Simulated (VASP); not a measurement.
Runs of VASP 6.6.1 on LiTlF4. Symmetry: P4/mmm, No. 123, tetragonal system. The conventional cell has a = 3.538 Å, b = 3.538 Å, c = 5.993 Å, α = 90.00°, β = 90.00°, γ = 90.00°. Li (site symmetry 4/mmm) has 10 F at 2.37 to 2.58 Å as nearest neighbours. Tl (site symmetry 4/mmm) is surrounded by 10 F at 2.37 to 2.58 Å. F (site symmetry 4mm) has 1 F at 1.26 Å as nearest neighbours. Around F (site symmetry 4mm) lie 1 F at 1.26 Å. The cell comes from a database or a generator and needn't be the stable form of this composition.

| task | level | potentials or basis | cell | cutoff (eV) | smearing | potential folders | atoms held fixed (from 0) | other keys | gap on the mesh (eV) | pressure (GPa) | largest force (eV/Å) |
| --- | --- | --- | --- | --- | --- | --- | --- | --- | --- | --- | --- |
| relaxation of cell and atoms | PBE | VASP PAW PBE potentials, recommended | relaxed | 600 | gaussian 0.05 eV | Li Li_sv, Tl Tl_d, F F | - | - | 1.15 | 0.0 | 0.01 |
| relaxation of the atoms | revPBE | VASP PAW PBE potentials, materialsproject | relaxed from: volume times 1.15 | 520 | gaussian 0.05 eV | Li Li_sv, Tl Tl_d, F F | [0] | - | (b) | -0.5 | 0.01 |
| electrostatic potential | revTPSS | VASP PAW PBE potentials, soft | as given | 400 | gaussian 0.01 eV | Li Li_sv, Tl Tl_d, F F_s | - | - | none | 76.4 | 34.71 |
| single point | PBE | VASP PAW PBE potentials, recommended | as given | 520 | fermi-dirac 0.05 eV | Li Li_sv, Tl Tl_d, F F | - | - | none | 68.2 | (c) |
| band structure | LDA | VASP PAW LDA potentials, recommended | as given | 520 | fermi-dirac 0.02 eV | Li Li_sv, Tl Tl_d, F F | - | several, not listed | - | (a) | 26.87 |

Alike in all rows: no spin polarisation; k mesh 8 × 8 × 5.

**Question.** Fill in the values left out.

**Answer.** (a) 59.4; (b) 1.10; (c) 28.42.

Caveats: the standard files for N, O and F lose accuracy on very short bonds (some runs); spin-orbit coupling is left out, which moves the levels of the heavy elements (some runs); so large a pressure means that the cell lies far from this level's equilibrium, or that cutoff or potentials fall short (some runs); an odd mesh through Γ misses points on the zone boundary, where band edges often lie (some runs); the PAW data sets were made with another functional, which shifts forces and pressure a little (some runs); the cell as given lies far from equilibrium (some runs).

A k mesh can miss the band edges, and rows without SOC leave out spin-orbit coupling on Tl.

A gap of «none» marks a metal or a gap under the smearing width.

Time and hardware: 5 timed runs behind this (inputs of 6 atoms) took 70 s to 18 min of wall time each (median 4.7 min), on one MPI rank of Intel Xeon 6975P-C (Granite Rapids). Of these: PBE single point, 70 s; LDA band structure, 4 min; revPBE relaxation, 5.2 min; PBE cell relaxation, 18 min. Launch command of the longest: `mpirun -np 1 vasp_std > vasp.out`. This isn't a like-for-like benchmark. The hosts were shared with other jobs, which can slow a run.

Checking the settings:

There is a fault in the input of one of the VASP runs behind these results (LiTlF4, revTPSS, 8×8×5 mesh, Li_sv Tl_d F_s). ENCUT = 400 eV lies below the default cutoff (ENMAX) of the Li_sv potential. An incomplete basis shows most in the stress, where it acts as a false pressure (Pulay stress), and so also in a relaxed cell. The usual choice for stresses is about 1.3 times the largest ENMAX.

The run was repeated with this line in the INCAR, all else as before:

```
ENCUT = 650
```

|  | first run | second run |
| --- | --- | --- |
| pressure (GPa) | 76.40 | 75.12 |
| largest force on an atom (eV/Å) | 34.712 | 34.598 |

With the change the pressure falls by 1.28 GPa and the largest force falls by 0.114 eV/Å. As far as this setting goes, the second run's values are the better ones. The other settings and the input cell are as before, and weren't tested.

Both runs used VASP 6.6.1, the later one in a build with local bug fixes that don't change this comparison. The second took 21 min on one core of an Intel Xeon Platinum 8375C, on a shared host.
